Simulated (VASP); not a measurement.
Input of a VASP 6.6.1 run:

File INCAR:

```
PREC     = Accurate       # precision mode
ENCUT    = 600            # plane-wave cutoff, eV
EDIFF    = 1E-8           # SCF threshold, eV
ISMEAR   = -1             # smearing method
SIGMA    = 0.1            # smearing width, eV
LREAL    = False          # projectors in reciprocal space
LASPH    = True           # aspherical terms in the spheres
NELM     = 120            # most SCF steps
ALGO     = Normal         # electronic algorithm
ISIF     = 3              # what is computed and relaxed
LWAVE    = False          # write WAVECAR
LCHARG   = False          # write CHGCAR
IBRION   = 6              # ionic algorithm
NFREE    = 2            
POTIM    = 0.015          # step
NSW      = 1              # ionic steps
GGA_COMPAT= False
```

The input KPOINTS:

```
regular mesh
0
Gamma
  18 18 18
```

Contents of POSCAR:

```
NbC
1.0
    0.0000000000      2.1577457245      2.1577457245
    2.1577457245      0.0000000000      2.1577457245
    2.1577457245      2.1577457245      0.0000000000
Nb C
1 1
Direct
    0.0000000000      0.0000000000      0.0000000000
    0.5000000000      0.5000000000      0.5000000000
```

Potentials or basis: VASP PAW LDA potentials, release 64 (Nb_sv, C).

The run is started by

```sh
$ cat potpaw_LDA.64/Nb_sv/POTCAR potpaw_LDA.64/C/POTCAR > POTCAR
$ mpirun -np 1 vasp_std > vasp.out
```

**Question.** What does it give for the elastic constants C11, C12, C44?

**Answer.** 1009, 173, 194 GPa.

**Question.** Predict the Voigt bulk modulus.

**Answer.** 452 GPa.

**Question.** Predict the highest phonon frequency at Γ.

**Answer.** 632 cm⁻¹.

Clamped-ion elastic tensor (GPa):
```
1009  173  173    0    0    0
 173 1009  173    0    0    0
 173  173 1009    0    0    0
   0    0    0  194    0    0
   0    0    0    0  194    0
   0    0    0    0    0  194
```

On the elastic constants: the cell is under a pressure of 29.9 GPa, the mean of the first three numbers on OUTCAR's first "in kB" line. VASP's IBRION = 6 tables leave the pressure out of the nine constants of the upper-left block (C11, C12, …, C33). This is a convention, and it matters only for a stressed cell: the moduli and the test of stability need the slopes of stress against strain, which include it. So 29.9 GPa was added to those nine, and the others, such as C44, are unchanged. That makes C11 1009 GPa in place of 979, and the Voigt bulk modulus 452 GPa in place of 422.

Caveat: the cell is under stress, which shifts elastic constants.

Cost: the LDA elastic-constant run behind this (2 atoms in its input) needed 30 min (wall time) on one MPI rank of Intel Xeon 6975P-C (Granite Rapids). The host was shared with other jobs, which can slow a run.

Refining the calculation:

The output of the VASP run above holds a warning:

```
Your highest band is occupied at some k-points! Unless you are
performing a calculation for an insulator or semiconductor, without
unoccupied bands, you have included TOO FEW BANDS!! Please increase
the parameter NBANDS in file INCAR to ensure that the highest band
is unoccupied at all k-points. It is always recommended to include
a few unoccupied bands to accelerate the convergence of
molecular-dynamics runs (even for insulators or semiconductors),
since the presence of unoccupied bands improves wavefunction
prediction and helps to suppress 'band-crossings'.
```

With 12 bands the highest one wasn't always empty. A run without an empty band can't tell whether further states should be occupied, and if they should, its results are off.

The run was repeated with this line in the INCAR, and nothing else changed:

```
NBANDS = 18
```

The warning no longer appears.

|  | first run | second run |
| --- | --- | --- |
| highest mode of the calculated cell (cm⁻¹) | 632 | 632 |

Here the values hardly move, which could only be known by checking.

Both runs used VASP 6.6.1, the later one in a build with local bug fixes. The second took 82 min on one core of an Intel Xeon Platinum 8375C, on a shared host.
